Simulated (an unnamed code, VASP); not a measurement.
## Te2Mo in two plane-wave programs

One calculation is typed for both programs; each brings its own data sets and cutoff. How far apart do they land?

Method: plane waves, with VASP 6.6.1 beside it; G0W0 gap at PBE, in the unnamed code.

## 1. Set-up

The structure is hexagonal, space group P6_3/mmc (No. 194). The conventional cell has a = 3.518 Å, b = 3.518 Å, c = 13.974 Å, α = 90.00°, β = 90.00°, γ = 120.00°. Nearest to Te lie 3 Mo at 2.72 Å. Mo has 6 Te at 2.72 Å nearest. Farther neighbours and most contacts between anions are not listed.

Structure file:

```xyz
6
Lattice="3.5182 0.0000 0.0000 -1.7591 3.0469 0.0000 0.0000 0.0000 13.9736" Properties=species:S:1:pos:R:3 pbc="T T T"
Te    0.0000    2.0312    8.6776
Te    1.7591    1.0156    1.6908
Te    0.0000    2.0312   12.2828
Te    1.7591    1.0156    5.2960
Mo    0.0000    2.0312    3.4934
Mo    1.7591    1.0156   10.4802
```

## 2. VASP: G0W0 gap, PBE

Quasiparticle shifts depend on high empty states and on the cores, so they are the hardest test of two PAW sets.

Lines of VASP's logs that name or quote its potential files are left out.

Input file INCAR:

```
SYSTEM = Te2Mo
PREC = Accurate
ENCUT = 370
ISMEAR = 0
SIGMA = 0.01
LREAL = .FALSE.
GGA = PE
NBANDS = 448
LASPH = .TRUE.
ALGO = EVGW0
NELMGW = 1
ENCUTGW = 120
NOMEGA = 48
PRECFOCK = Fast
NBANDSGW = 40
LWAVE = .FALSE.
LCHARG = .FALSE.
```

Input file POSCAR:

```
Te2Mo
1.0
    3.5182000000      0.0000000000      0.0000000000
   -1.7591000000      3.0468505756      0.0000000000
    0.0000000000      0.0000000000     13.9736000000
Te Mo
4 2
Direct
    0.3333333333      0.6666666667      0.6210000000
    0.6666666667      0.3333333333      0.1210000000
    0.3333333333      0.6666666667      0.8790000000
    0.6666666667      0.3333333333      0.3790000000
    0.3333333333      0.6666666667      0.2500000000
    0.6666666667      0.3333333333      0.7500000000
```

Input file KPOINTS:

```
Automatic mesh
0
Gamma
6 6 1
0 0 0
```

Potentials, in the order of the species: Te_GW and Mo_sv_GW (PBE family, release 64).

Command:

```bash
$ mpirun -np 8 vasp_std
```

Numbers of over 12 decimals in the logs are rounded to 6 here.

The program printed:

```text
[banner, memory and clock lines left out]
running    8 mpi-ranks, on    1 nodes
 distrk:  each k-point on    8 cores,    1 groups
 distr:  one band on    1 cores,    8 groups

 POSCAR found type information on POSCAR TeMo
 POSCAR found :  2 types and       6 ions
|                                                                             |
|           W    W    AA    RRRRR   N    N  II  N    N   GGGG   !!!           |
|           W    W   A  A   R    R  NN   N  II  NN   N  G    G  !!!           |
|           W    W  A    A  R    R  N N  N  II  N N  N  G       !!!           |
|           W WW W  AAAAAA  RRRRR   N  N N  II  N  N N  G  GGG   !            |
|           WW  WW  A    A  R   R   N   NN  II  N   NN  G    G                |
|           W    W  A    A  R    R  N    N  II  N    N   GGGG   !!!           |
|                                                                             |
|     For optimal performance we recommend to set                             |
|       NCORE = 2 up to number-of-cores-per-socket                            |
|     NCORE specifies how many cores store one orbital (NPAR=cpu/NCORE).      |
|     This setting can greatly improve the performance of VASP for DFT.       |
|     The default, NCORE=1 might be grossly inefficient on modern             |
|     multi-core architectures or massively parallel machines. Do your [...]  |
|     Unfortunately you need to use the default for GW and RPA                |
|     calculations (for HF NCORE is supported but not extensively tested      |
|     yet).                                                                   |
|                                                                             |

|                                                                             |
|           W    W    AA    RRRRR   N    N  II  N    N   GGGG   !!!           |
|           W    W   A  A   R    R  NN   N  II  NN   N  G    G  !!!           |
|           W    W  A    A  R    R  N N  N  II  N N  N  G       !!!           |
|           W WW W  AAAAAA  RRRRR   N  N N  II  N  N N  G  GGG   !            |
|           WW  WW  A    A  R   R   N   NN  II  N   NN  G    G                |
|           W    W  A    A  R    R  N    N  II  N    N   GGGG   !!!           |
|                                                                             |
|     The default for ENCUTGWSOFT is different in this version of VASP.       |
|     please manually set ENCUTGWSOFT =120 in the INCAR file.                 |
|                                                                             |

 LDA part: xc-table for (Slater+PW92), standard interpolation
 found WAVECAR, reading the header
 POSCAR, INCAR and KPOINTS ok, starting setup
 FFT: planning ... GRIDC
 FFT: planning ... GRID_SOFT
 FFT: planning ... GRID
 reading WAVECAR
 the WAVECAR file was read successfully
 initial charge from wavefunction

 The Fermi energy was updated, please check that it is located mid-gap
 values below the HOMO (VB) or above the LUMO (CB) will cause erroneous energies
 E-fermi :   8.5375

 calculate exact exchange contribution
 the WAVEDER file was read successfully
|                                                                             |
|           W    W    AA    RRRRR   N    N  II  N    N   GGGG   !!!           |
|           W    W   A  A   R    R  NN   N  II  NN   N  G    G  !!!           |
|           W    W  A    A  R    R  N N  N  II  N N  N  G       !!!           |
|           W WW W  AAAAAA  RRRRR   N  N N  II  N  N N  G  GGG   !            |
|           WW  WW  A    A  R   R   N   NN  II  N   NN  G    G                |
|           W    W  A    A  R    R  N    N  II  N    N   GGGG   !!!           |
|                                                                             |
|     Automatic setting of frequency mesh for GW failed. Frequency mesh       |
|     properly not suitable for determining QP energies. Consider             |
|     increasing number of kpoints.                                           |
|                                                                             |

energies w=
    0.000    0.000    0.896    0.000    1.788    0.000    2.673    0.000
    3.548    0.000    4.411    0.000    5.260    0.000    6.094    0.000
    6.913    0.000    7.717    0.000    8.506    0.000    9.283    0.000
   10.048    0.000   10.804    0.000   11.553    0.000   12.298    0.000
   13.040    0.000   13.784    0.000   14.532    0.000   15.288    0.000
   16.055    0.000   16.837    0.000   17.639    0.000   18.466    0.000
   19.322    0.000   20.215    0.000   21.152    0.000   22.141    0.000
   23.192    0.000   24.317    0.000   25.530    0.000   26.848    0.000
   28.294    0.000   29.892    0.000   31.678    0.000   33.695    0.000
   36.000    0.000   38.667    0.000   41.802    0.000   45.546    0.000
   50.108    0.000   55.797    0.000   63.092    0.000   72.788    0.000
   86.290    0.000  106.347    0.000  139.172    0.000  202.379    0.000
 responsefunction array rank=     472
 LDA part: xc-table for (Slater+PW92), standard interpolation

 allocating   6 responsefunctions rank=   472
 shmem allocating  48 responsefunctions rank=   472
 response function shared by NCSHMEM nodes    1
 Doing            6  frequencies on each core in blocks of           48
NQ=   1    0.0000    0.0000    0.0000,
|.........|.........|.........|.........|.........|.........|.........|.........
 performed       1040000 updates of chi_q(r,r)
 total number of BLAS operations       1604.77 Gflops
NQ=   2    0.1667    0.0000    0.0000,
|.........|.........|.........|.........|.........|.........|.........|.........
 performed       2905000 updates of chi_q(r,r)
 total number of BLAS operations       4586.22 Gflops
NQ=   3    0.3333    0.0000    0.0000,
|.........|.........|.........|.........|.........|.........|.........|.........
 performed       4770000 updates of chi_q(r,r)
 total number of BLAS operations       7527.77 Gflops
NQ=   4    0.5000    0.0000    0.0000,
|.........|.........|.........|.........|.........|.........|.........|.........
 performed       6169000 updates of chi_q(r,r)
 total number of BLAS operations       9714.70 Gflops
NQ=   5    0.1667    0.1667    0.0000,
|.........|.........|.........|.........|.........|.........|.........|.........
 performed       8034000 updates of chi_q(r,r)
 total number of BLAS operations      12616.64 Gflops
NQ=   6    0.3333    0.1667    0.0000,
|.........|.........|.........|.........|.........|.........|.........|.........
 performed      10114000 updates of chi_q(r,r)
 total number of BLAS operations      16031.69 Gflops
NQ=   7    0.3333    0.3333    0.0000,
|.........|.........|.........|.........|.........|.........|.........|.........
 performed      11334000 updates of chi_q(r,r)
 total number of BLAS operations      18142.16 Gflops
 resolving degeneracies of screened two electron integrals

 calculate QP shifts <psi_nk| G(iteration)W_0 |psi_nk>: iteration 1
 entering main loop
```

From OUTCAR (step 2):

```text
ion  position               nearest neighbor table
   1  0.333  0.667  0.621-   6 2.72   6 2.72   6 2.72   3 3.61
   2  0.667  0.333  0.121-   5 2.72   5 2.72   5 2.72   4 3.61
   3  0.333  0.667  0.879-   6 2.72   6 2.72   6 2.72   1 3.61
   4  0.667  0.333  0.379-   5 2.72   5 2.72   5 2.72   2 3.61
   5  0.333  0.667  0.250-   2 2.72   4 2.72   2 2.72   4 2.72   2 2.72   4 2.72
   6  0.667  0.333  0.750-   1 2.72   3 2.72   1 2.72   3 2.72   1 2.72   3 2.72

  LATTYP: Found a hexagonal cell.
 ALAT       =     3.5182000000
 C/A-ratio  =     3.9718037633

 Subroutine GETGRP returns: Found 24 space group operations
 (whereof 12 operations were pure point group operations)

The static configuration has the point symmetry D_3d.
 The point group associated with its full space group is D_6h.

 Found      7 irreducible k-points:

   k-points           NKPTS =      7   k-points in BZ     NKDIM =     36   number of bands    NBANDS=    448

   dimension x,y,z NGX =    24 NGY =   24 NGZ =   90
   dimension x,y,z NGXF=    48 NGYF=   48 NGZF=  180

   ENCUT  =  370.0 eV  27.19 Ry    5.21 a.u.   5.52  5.52 21.92*2*pi/ulx,y,z

   NELECT =      52.0000    total number of electrons

  energy-cutoff  :      370.00
  volume of cell :      149.79
      direct lattice vectors                 reciprocal lattice vectors
     3.518200000  0.000000000  0.000000000     0.284236257  0.164103880  0.000000000
    -1.759100000  3.046850576  0.000000000     0.000000000  0.328207759  0.000000000
     0.000000000  0.000000000 13.973600000     0.000000000  0.000000000  0.071563520

 k-points in reciprocal lattice and weights: Automatic mesh
   0.00000000  0.00000000  0.00000000       0.028
   0.16666667  0.00000000  0.00000000       0.167
   0.33333333  0.00000000  0.00000000       0.167
   0.50000000  0.00000000  0.00000000       0.083
   0.16666667  0.16666667  0.00000000       0.167
   0.33333333  0.16666667  0.00000000       0.333
   0.33333333  0.33333333  0.00000000       0.056

 E-fermi :   8.5375

 QP shifts <psi_nk| G(iteration)W_0 |psi_nk>: iteration 1
 for sc-GW calculations column KS-energies equals QP-energies in previous step
 and V_xc(KS)=  KS-energies - (<T + V_ion + V_H > + <T+V_H+V_ion>^1  + <V_x>^1)
 k-point   1 :       0.0000    0.0000    0.0000
  band No.  KS-energies  QP-energies   sigma(KS)   V_xc(KS)     V^pw_x(r,r')   Z            occupation Imag(sigma)
    ...
     23       7.1036       7.1273     -15.7177     -15.7494     -16.6593       0.7452       2.0000       0.2192
     24       7.1036       7.1273     -15.7177     -15.7494     -16.6593       0.7452       2.0000       0.2192
     25       7.8056       7.3512     -11.8239     -11.2391     -12.8467       0.7771       2.0000       0.2023
     26       8.1273       8.1659     -15.2753     -15.3273     -15.6014       0.7419       2.0000       0.1419
     27      11.0283      11.3055     -12.3893     -12.7504      -8.6068       0.7678       0.0000      -0.3172
     28      11.0283      11.3055     -12.3893     -12.7504      -8.6068       0.7678       0.0000      -0.3172
     29      11.1605      11.4289     -12.2915     -12.6405      -8.4355       0.7691       0.0000      -0.3282
     30      11.1605      11.4289     -12.2915     -12.6405      -8.4355       0.7691       0.0000      -0.3282
    ...

 k-point   2 :       0.1667    0.0000    0.0000
  band No.  KS-energies  QP-energies   sigma(KS)   V_xc(KS)     V^pw_x(r,r')   Z            occupation Imag(sigma)
    ...
     23       6.8946       6.6040     -13.1042     -12.7240     -14.2608       0.7643       2.0000       0.2326
     24       7.1298       7.1187     -14.9024     -14.8875     -15.8012       0.7401       2.0000       0.2305
     25       7.6813       7.6791     -14.9215     -14.9185     -15.5301       0.7433       2.0000       0.1802
     26       7.8507       7.4263     -11.8311     -11.2853     -12.7864       0.7778       2.0000       0.1921
     27       9.9289      10.2588     -13.1199     -13.5555      -9.3428       0.7574       0.0000      -0.3035
     28      10.1940      10.6120     -13.5127     -14.0614      -9.7733       0.7617       0.0000      -0.2819
     29      10.2218      10.5630     -13.5339     -13.9865      -9.6193       0.7539       0.0000      -0.3340
     30      10.4596      10.8572     -13.6127     -14.1360      -9.8161       0.7598       0.0000      -0.2945
    ...

 k-point   3 :       0.3333    0.0000    0.0000
  band No.  KS-energies  QP-energies   sigma(KS)   V_xc(KS)     V^pw_x(r,r')   Z            occupation Imag(sigma)
    ...
     23       6.8308       6.7560     -14.2655     -14.1651     -15.2950       0.7453       2.0000       0.2547
     24       7.0527       6.9914     -14.4464     -14.3641     -15.3858       0.7441       2.0000       0.2344
     25       7.2200       7.0189     -13.6582     -13.3919     -14.7168       0.7554       2.0000       0.2278
     26       7.3648       7.2138     -14.0873     -13.8867     -15.0592       0.7531       2.0000       0.2172
     27       9.2409       9.6753     -14.6342     -15.2220     -10.8562       0.7391       0.0000      -0.2843
     28       9.6185      10.0172     -14.5925     -15.1286     -10.9645       0.7436       0.0000      -0.2834
     29       9.8397      10.2783     -14.8685     -15.4608     -10.8511       0.7406       0.0000      -0.3318
     30       9.8520      10.2357     -14.4468     -14.9607     -10.7435       0.7466       0.0000      -0.2988
    ...

 k-point   4 :       0.5000    0.0000    0.0000
  band No.  KS-energies  QP-energies   sigma(KS)   V_xc(KS)     V^pw_x(r,r')   Z            occupation Imag(sigma)
    ...
     23       7.1099       6.8414     -12.7954     -12.4430     -13.7132       0.7619       2.0000       0.2139
     24       7.1655       7.0337     -13.8656     -13.6902     -14.7328       0.7514       2.0000       0.2160
     25       7.5209       7.1724     -12.2360     -11.7850     -13.1670       0.7728       2.0000       0.1967
     26       7.8088       7.5060     -12.6868     -12.2943     -13.5362       0.7714       2.0000       0.1847
     27       9.3881       9.9601     -16.5703     -17.3582     -12.7875       0.7260       0.0000      -0.2929
     28       9.4468      10.0014     -16.3298     -17.0919     -12.4925       0.7278       0.0000      -0.3001
     29       9.5809      10.1074     -15.6940     -16.4140     -11.5565       0.7312       0.0000      -0.3383
     30       9.9126      10.4610     -16.2191     -16.9720     -11.8764       0.7284       0.0000      -0.3755
    ...

[... 3 further parts left out ...]
```

This run has no spin polarisation, although Mo can carry a moment.

## Rerun on a finer frequency grid

One thing was left open. The log of VASP's run of step 2 says:

```text
 -----------------------------------------------------------------------------
|                                                                             |
|           W    W    AA    RRRRR   N    N  II  N    N   GGGG   !!!           |
|           W    W   A  A   R    R  NN   N  II  NN   N  G    G  !!!           |
|           W    W  A    A  R    R  N N  N  II  N N  N  G       !!!           |
|           W WW W  AAAAAA  RRRRR   N  N N  II  N  N N  G  GGG   !            |
|           WW  WW  A    A  R   R   N   NN  II  N   NN  G    G                |
|           W    W  A    A  R    R  N    N  II  N    N   GGGG   !!!           |
|                                                                             |
|     Automatic setting of frequency mesh for GW failed. Frequency mesh       |
|     properly not suitable for determining QP energies. Consider             |
|     increasing number of kpoints.                                           |
|                                                                             |
 -----------------------------------------------------------------------------
```

NOMEGA = 48 has to cover frequencies up to 202 eV, and near 10 eV its points are 0.77 eV apart. Its first step, 0.90 eV, is too large beside a starting gap of 0.82 eV. The warning suggests more k points, but the grid itself can be refined on the same mesh. Unless CSHIFT is set, fewer frequencies also mean a wider broadening of the response, and a wide broadening shifts the quasiparticle levels.

The rerun takes more frequencies, sets the end of the grid's dense part (OMEGAMAX), and fixes CSHIFT so that grid and broadening can be tested one at a time. After a fresh ground state and empty bands, the GW step runs with these changes:

```diff
-NOMEGA = 48
+NOMEGA = 384
+MAXMEM = 1400
+OMEGAMAX = 30
+CSHIFT = 0.2
```

MAXMEM only caps each rank's memory. Started by `mpirun -np 16 vasp_std`, it gives these band edges in OUTCAR:

```text
 k-point   1 :       0.0000    0.0000    0.0000
  band No.  KS-energies  QP-energies   sigma(KS)   V_xc(KS)     V^pw_x(r,r')   Z            occupation Imag(sigma)
    ...
     26       8.1273       8.1995     -15.2270     -15.3273     -15.6014       0.7199       2.0000       0.0167
    ...
 k-point   5 :       0.1667    0.1667    0.0000
  band No.  KS-energies  QP-energies   sigma(KS)   V_xc(KS)     V^pw_x(r,r')   Z            occupation Imag(sigma)
    ...
     27       8.9477       9.1730     -13.5014     -13.8101     -10.0100       0.7297       0.0000      -0.0404
```

One finer run alone wouldn't show convergence, so it is part of a series:

| run | NOMEGA | OMEGAMAX (eV) | CSHIFT (eV) | spacing near 10 eV (eV) | grid warning | gap (eV) |
| --- | --- | --- | --- | --- | --- | --- |
| first run | 48 | default | default | 0.77 | yes | 1.106 |
| the same again | 48 | default | default | 0.77 | yes | 1.106 |
| test | 192 | 30 | 0.4 | 0.30 | no | 0.986 |
| test | 192 | 30 | 0.2 | 0.30 | no | 0.973 |
| rerun | 384 | 30 | 0.2 | 0.15 | no | 0.973 |

Doubling the grid from 192 to 384 points moves the gap by 1 meV, and the warning is gone. Halving the broadening from 0.4 to 0.2 eV moves it by 14 meV. That leaves about 0.02 eV of doubt from the frequency integration. Differences are taken before rounding. The first run was on 8 MPI ranks of AMD EPYC 7R43 (Zen 3), shared host. The new runs used another build of VASP 6.6.1, on 16 MPI ranks of AMD EPYC (Zen 4) in a virtual machine, shared host.

The quasiparticle gap on this mesh is 0.97 eV, not 1.11 eV: the first grid put it 0.13 eV (14 %) too high. The smallest direct gap goes from 1.44 to 1.31 eV. Any other number that rests on VASP's first quasiparticle levels is still that of the coarse grid. The reruns keep the bands, response cutoff and k mesh of the first, so they say nothing about convergence in those.

(Continued in part 2 of 2.)

[Lines on the potential files, build, host, timing and source positions are cut from VASP's logs without a mark.]

[Logs are printed without paths, hosts, clocks, repeated set-up lines and the standing remarks that a program may print on its own settings, such as how far it seeks lower states.]

[Hosts, paths, dates, database ids (printed as entryN), source tags and the programs' standing remarks are cut or masked in the printed files.]
